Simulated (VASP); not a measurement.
# SrMg2 (Fd-3m) in VASP: notebook

Runs on SrMg2. Level: PBEsol. Tasks: relaxation of cell and atoms, single point.

Everything below comes from runs of VASP 6.6.1. Logs are shortened: lines on timing, memory, paths and dates and some standing lists are left out, and cuts for length are marked.

## Step 1: The cell of the first run

The structure is cubic, space group Fd-3m (No. 227). Conventional cell: a = 9.090 Å, b = 9.090 Å, c = 9.090 Å, α = 90.00°, β = 90.00°, γ = 90.00°. Within 4.9 Å of Sr (site symmetry -43m) lie 12 Mg at 3.77 Å and 4 Sr at 3.94 Å. Mg (site symmetry -3m) has 6 Mg at 3.21 Å and 6 Sr at 3.77 Å within 4.2 Å.

## Step 2: Relaxation of cell and atoms, PBEsol

INCAR reads:

```
PREC     = Accurate       # precision mode
ENCUT    = 600            # plane-wave cutoff, eV
EDIFF    = 1E-7           # SCF threshold, eV
ISMEAR   = 0              # smearing method
SIGMA    = 0.05           # smearing width, eV
LREAL    = F              # projectors in reciprocal space
LASPH    = T              # aspherical terms in the spheres
NELM     = 120            # most SCF steps
ALGO     = Normal         # electronic algorithm
ISIF     = 3              # what is computed and relaxed
LWAVE    = F              # write WAVECAR
LCHARG   = F              # write CHGCAR
GGA      = PS             # functional
IBRION   = 2              # ionic algorithm
NSW      = 80             # ionic steps
EDIFFG   = -0.01          # ionic threshold
GGA_COMPAT= F            
NELMIN   = 4
```

KPOINTS reads:

```
regular mesh
0
Gamma
  4 4 4
```

POSCAR reads:

```
SrMg2
1.0
    0.0000000000      4.5447572100      4.5447572100
    4.5447572100      0.0000000000      4.5447572100
    4.5447572100      4.5447572100      0.0000000000
Sr Mg
2 4
Direct
    0.5000000000      0.5000000000      0.5000000000
    0.7500000000      0.7500000000      0.7500000000
    0.1250000000      0.1250000000      0.6250000000
    0.1250000000      0.6250000000      0.1250000000
    0.6250000000      0.1250000000      0.1250000000
    0.1250000000      0.1250000000      0.1250000000
```

Potentials or basis: VASP PAW PBE potentials, release 64 (Sr_sv, Mg).

On the command line:

```console
> cat potpaw_PBE.64/Sr_sv/POTCAR potpaw_PBE.64/Mg/POTCAR > POTCAR
> mpirun -np 1 vasp_std > vasp.out
```

OUTCAR:

```text
PREC = Accurate
   ENCUT = 600
   EDIFF = 1E-7
   ISMEAR = 0
   LREAL = F
   LASPH = T
   NELM = 120
   ISIF = 3
   GGA = PS
   IBRION = 2
   NSW = 80
   EDIFFG = -0.01
   NELMIN = 4

 ion  position               nearest neighbor table
   1  0.500  0.500  0.500-   4 3.77   5 3.77   6 3.77   3 3.77   3 3.77   6 3.77   4 3.77   5 3.77
                             6 3.77   3 3.77   4 3.77   5 3.77   2 3.94   2 3.94   2 3.94   2 3.94
   2  0.750  0.750  0.750-   3 3.77   6 3.77   5 3.77   4 3.77   5 3.77   4 3.77   3 3.77   5 3.77
                             6 3.77   3 3.77   4 3.77   6 3.77   1 3.94   1 3.94   1 3.94   1 3.94
   3  0.125  0.125  0.625-   6 3.21   4 3.21   5 3.21   6 3.21   4 3.21   5 3.21   1 3.77   2 3.77
                             1 3.77   2 3.77   1 3.77   2 3.77
   4  0.125  0.625  0.125-   6 3.21   3 3.21   3 3.21   5 3.21   6 3.21   5 3.21   1 3.77   2 3.77
                             2 3.77   1 3.77   1 3.77   2 3.77
   5  0.625  0.125  0.125-   6 3.21   3 3.21   4 3.21   3 3.21   4 3.21   6 3.21   2 3.77   1 3.77
                             2 3.77   1 3.77   1 3.77   2 3.77
   6  0.125  0.125  0.125-   3 3.21   4 3.21   5 3.21   3 3.21   4 3.21   5 3.21   1 3.77   2 3.77
                             1 3.77   2 3.77   1 3.77   2 3.77

  LATTYP: Found a face centered cubic cell.
 ALAT       =     9.0895144200

  Lattice vectors:

 A1 = (   0.0000000000,   4.5447572100,   4.5447572100)
 A2 = (   4.5447572100,   0.0000000000,   4.5447572100)
 A3 = (   4.5447572100,   4.5447572100,   0.0000000000)

Analysis of symmetry for initial positions (statically):
=====================================================================
 Subroutine PRICEL returns:
 Original cell was already a primitive cell.

 Routine SETGRP: Setting up the symmetry group for a
 face centered cubic supercell.

 Subroutine GETGRP returns: Found 48 space group operations
 (whereof 24 operations were pure point group operations)
 out of a pool of 48 trial point group operations.

The static configuration has the point symmetry T_d .
 The point group associated with its full space group is O_h .

Analysis of symmetry for dynamics (positions and initial velocities):
=====================================================================
 Subroutine PRICEL returns:
 Original cell was already a primitive cell.

 Routine SETGRP: Setting up the symmetry group for a
 face centered cubic supercell.

 Subroutine GETGRP returns: Found 48 space group operations
 (whereof 24 operations were pure point group operations)
 out of a pool of 48 trial point group operations.

The dynamic configuration has the point symmetry T_d .
 The point group associated with its full space group is O_h .

 Subroutine INISYM returns: Found 48 space group operations
 (whereof 24 operations are pure point group operations),
 and found     1 'primitive' translations

----------------------------------------------------------------------------------------

                                     Primitive cell

  volume of cell :     187.7423

  direct lattice vectors                    reciprocal lattice vectors
     0.000000000  4.544757210  4.544757210    -0.110016878  0.110016878  0.110016878
     4.544757210  0.000000000  4.544757210     0.110016878 -0.110016878  0.110016878
     4.544757210  4.544757210  0.000000000     0.110016878  0.110016878 -0.110016878

  length of vectors
     6.427257284  6.427257284  6.427257284     0.190554823  0.190554823  0.190554823

  position of ions in fractional coordinates (direct lattice)
     0.500000000  0.500000000  0.500000000
     0.750000000  0.750000000  0.750000000
     0.125000000  0.125000000  0.625000000
     0.125000000  0.625000000  0.125000000
     0.625000000  0.125000000  0.125000000
     0.125000000  0.125000000  0.125000000

  ion indices of the primitive-cell ions
   primitive index   ion index
                 1           1
                 2           2
                 3           3
                 4           4
                 5           5
                 6           6

----------------------------------------------------------------------------------------

 KPOINTS: regular mesh

Automatic generation of k-mesh.
 Grid dimensions read from file:
 generate k-points for:    4    4    4

 Generating k-lattice:

  Cartesian coordinates                     Fractional coordinates (reciprocal lattice)
    -0.027504220  0.027504220  0.027504220     0.250000000  0.000000000  0.000000000
     0.027504220 -0.027504220  0.027504220     0.000000000  0.250000000  0.000000000
     0.027504220  0.027504220 -0.027504220     0.000000000  0.000000000  0.250000000

  Length of vectors
     0.047638706  0.047638706  0.047638706

  Shift w.r.t. Gamma in fractional coordinates (k-lattice)
     0.000000000  0.000000000  0.000000000

 Subroutine IBZKPT returns following result:
 ===========================================

 Found      8 irreducible k-points:

 Following reciprocal coordinates:
            Coordinates               Weight
  0.000000  0.000000  0.000000      1.000000
  0.250000  0.000000  0.000000      8.000000
  0.500000  0.000000  0.000000      4.000000
  0.250000  0.250000  0.000000      6.000000
  0.500000  0.250000  0.000000     24.000000
 -0.250000  0.250000  0.000000     12.000000
  0.500000  0.500000  0.000000      3.000000
 -0.250000  0.500000  0.250000      6.000000
   k-points           NKPTS =      8   k-points in BZ     NKDIM =      8   number of bands    NBANDS=     18
   number of dos      NEDOS =    301   number of ions     NIONS =      6
   total plane-waves  NPLWV = 157464
   dimension x,y,z NGX =    54 NGY =   54 NGZ =   54
   dimension x,y,z NGXF=   108 NGYF=  108 NGZF=  108
   ions per type =               2   4
   NGX,Y,Z   is equivalent  to a cutoff of  13.97, 13.97, 13.97 a.u.
   NGXF,Y,Z  is equivalent  to a cutoff of  27.94, 27.94, 27.94 a.u.
 SYSTEM =  unknown system
   PREC   = accura    normal or accurate (medium, high low for compatibility)
   ISTART =      0    job   : 0-new  1-cont  2-samecut
   ICHARG =      2    charge: 1-file 2-atom 10-const
   ISPIN  =      1    spin polarized calculation?
   LNONCOLLINEAR =      F non collinear calculations
   LSORBIT =      F    spin-orbit coupling
   LASPH  =      T    aspherical Exc in radial PAW
   ENCUT  =  600.0 eV  44.10 Ry    6.64 a.u.  12.84 12.84 12.84*2*pi/ulx,y,z
   NELM   =    120;   NELMIN=  4; NELMDL= -5     # of ELM steps
   EDIFF  = 0.1E-06   stopping-criterion for ELM
   LREAL  =      F    real-space projection
   EDIFFG = -.1E-01   stopping-criterion for IOM
   NSW    =     80    number of steps for IOM
   IBRION =      2    ionic relax: 0-MD 1-quasi-New 2-CG
   NFREE  =      1    steps in history (QN), initial steepest desc. (CG)
   ISIF   =      3    stress and relaxation
   ISYM   =      2    0-nonsym 1-usesym 2-fastsym
   POTIM  = 0.5000    time-step for ionic-motion
   TEBEG  =    0.0;   TEEND  =   0.0 temperature during run
   PSTRESS=    0.0 pullay stress
   NELECT =      28.0000    total number of electrons
   NUPDOWN=      -1.0000    fix difference up-down
   EMIN   =  10.00;   EMAX   =-10.00  energy-range for DOS
   EFERMI =   0.00;   METHOD = LEGACY
   ISMEAR =     0;   SIGMA  =   0.05  broadening in eV -4-tet -1-fermi 0-gaus
   EFERMI_NEDOS =   21; number of points for ismear=-14 and -15
   IALGO  =     38    algorithm
   IMIX   =      4    mixing-type and parameters
     AMIX     =   0.40;   BMIX     =  1.00
     AMIX_MAG =   1.60;   BMIX_MAG =  1.00
  volume/ion in A,a.u.               =      31.29       211.16
  Fermi-wavevector in a.u.,A,eV,Ry     =   0.868174  1.640611 10.255068  0.753726
  Thomas-Fermi vector in A             =   1.986814
   LORBIT       =      0    0 simple, 1 ext, 2 COOP (PROOUT), +10 PAW based schemes
   GGA     = PS    functional components
   LHFCALC =     F    Hartree Fock is set to
   AEXX    =    0.0000 exact exchange contribution
   IVDW    =     0    specifies the selected vdW correction
   LEPSILON=     F    determine dielectric tensor
   LRPA    =     F    only Hartree local field effects (RPA)
 conjugate gradient relaxation of ions
 non-spin polarized calculation
 Gauss-broadening in eV      SIGMA  =   0.05
  energy-cutoff  :      600.00
  volume of cell :      187.74
 maximum number of plane-waves:      6314
 NGX is ok and might be reduce to    54
   NGX = 25   NGY = 25   NGZ = 25

--------------------------------------- Ionic step        1  -------------------------------------------

 number of electron      28.0000000 magnetization

 Free energy of the ion-electron system (eV)
  ---------------------------------------------------
  ext. energy  EPLUGINS =         0.00000000
  ---------------------------------------------------
  free energy    TOTEN  =       -11.13932727 eV

  energy without entropy =      -11.12260142  energy(sigma->0) =      -11.13096435

------------------------ aborting loop because EDIFF is reached ----------------------------------------

  FORCE on cell =-STRESS in cart. coord.  units (eV):
  Direction    XX          YY          ZZ          XY          YZ          ZX
  --------------------------------------------------------------------------------------
  -------------------------------------------------------------------------------------
  Total       -0.7845989     -0.7845989     -0.7845989      0.0000000      0.0000000      0.0000000
  in kB       -6.6957037     -6.6957037     -6.6957037      0.0000000      0.0000000      0.0000000
  external PRESSURE =      -6.6957037 kB  Pullay stress =       0.0000000 kB
[... 65 lines left out ...]
  energy  without entropy=      -11.1320171639  energy(sigma->0) =      -11.14044280

--------------------------------------- Ionic step        3  -------------------------------------------

 number of electron      28.0000000 magnetization

 Free energy of the ion-electron system (eV)
  ---------------------------------------------------
  ext. energy  EPLUGINS =         0.00000000
  ---------------------------------------------------
  free energy    TOTEN  =       -11.14964763 eV

  energy without entropy =      -11.13275618  energy(sigma->0) =      -11.14120190

 E-fermi :   2.2425     XC(G=0):  -8.3062

 val. band max:        2.2254125145   @ k =  -0.2500   0.2500   0.0000
 cond. band min:       2.2448413138   @ k =   0.5000   0.2500   0.0000
 fundamental gap:      0.0194287992
 Fermi energy:         2.2425409263

 k-point     1 :       0.0000    0.0000    0.0000
  band No.  band energies     occupation
      1     -33.6234      2.00000
      2     -33.5915      2.00000
      3     -15.7238      2.00000
      4     -15.7238      2.00000
      5     -15.7238      2.00000
      6     -15.5913      2.00000
[... 10 lines left out ...]
     17       2.0410      2.00000
     18       2.0410      2.00000
[... 178 lines left out ...]
  FREE ENERGIE OF THE ION-ELECTRON SYSTEM (eV)
  ---------------------------------------------------
  free  energy   TOTEN  =       -11.1496476284 eV

  energy  without entropy=      -11.1327561756  energy(sigma->0) =      -11.14120190

 reached required accuracy - stopping structural energy minimisation
```

Wall time 3.1 min (1 thread of Intel Xeon 8481C, shared host); peak memory 0.42 GiB.

What came out:

```
Free energy                           : -11.1496 eV
Relaxed volume                        : 30.49 Å³/atom
Relaxed cell                          : a = 6.372 Å, b = 6.372 Å, c = 6.372 Å, α = 60.00°, β = 60.00°, γ = 60.00°
Space group after relaxing (to 0.1 Å) : Fd-3m (No. 227)
Energy gained by relaxing             : 1.7 meV/atom
Ionic steps                           : 3
Pressure after relaxing               : 0.0 GPa
```

Step by step:
| step | energy change (eV) | largest force (eV/Å) | pressure (GPa) | volume (Å³) |
| --- | --- | --- | --- | --- |
| 1 | 0.0000 | 0.0000 | -0.67 | 187.74 |
| 2 | -0.0095 | 0.0000 | -0.19 | 184.21 |
| 3 | -0.0103 | 0.0000 | -0.01 | 182.94 |

Final structure:
```
Sr Mg
1.0
     0.00000    4.50571    4.50571
     4.50571    0.00000    4.50571
     4.50571    4.50571    0.00000
Sr Mg
2 4
Direct
  0.50000 0.50000 0.50000
  0.75000 0.75000 0.75000
  0.12500 0.12500 0.62500
  0.12500 0.62500 0.12500
  0.62500 0.12500 0.12500
  0.12500 0.12500 0.12500
```

Levels at points of the mesh, in eV from the Fermi level:
```tsv
k point	band 11	band 12	band 13	band 14	band 15	band 16	band 17	band 18
(0.00, 0.00, 0.00)	-0.57	-0.57	-0.57	-0.56	-0.56	-0.56	-0.20	-0.20
(0.50, 0.00, 0.00)	-1.45	-1.45	-1.20	-0.08	-0.08	0.56	1.04	1.04
(0.50, 0.50, 0.00)	-1.62	-1.62	-1.61	-1.61	1.39	1.39	1.76	1.76
```

Caveat: the highest band isn't always empty, so the run may have too few bands; the PAW data sets were made with another functional, which shifts forces and pressure a little.

(Continued in part 2 of 2.)

Follow-up:

The output of one of the VASP runs behind these results (SrMg2, PBEsol, 4×4×4 mesh) holds a warning:

```
Your highest band is occupied at some k-points! Unless you are
performing a calculation for an insulator or semiconductor, without
unoccupied bands, you have included TOO FEW BANDS!! Please increase
the parameter NBANDS in file INCAR to ensure that the highest band
is unoccupied at all k-points. It is always recommended to include
a few unoccupied bands to accelerate the convergence of
molecular-dynamics runs (even for insulators or semiconductors),
since the presence of unoccupied bands improves wavefunction
prediction and helps to suppress 'band-crossings'.
```

With 18 bands the highest one wasn't always empty. A run without an empty band can't tell whether further states should be occupied, and if they should, its results are off.

The run was repeated with this line in the INCAR, all else as before:

```
NBANDS = 26
```

The warning no longer appears.

|  | first run | second run |
| --- | --- | --- |
| energy per atom, σ → 0 (eV) | -1.8569 | -1.8569 |
| relaxed volume per atom (Å³) | 30.49 | 30.49 |
| relaxed length of the first cell vector (Å) | 6.372 | 6.372 |

Here the values hardly move, which could only be known by checking.

Both runs used VASP 6.6.1, the later one in a build with local bug fixes. The second took 116 s on one core of an Intel Xeon 6975P-C, on a shared host.
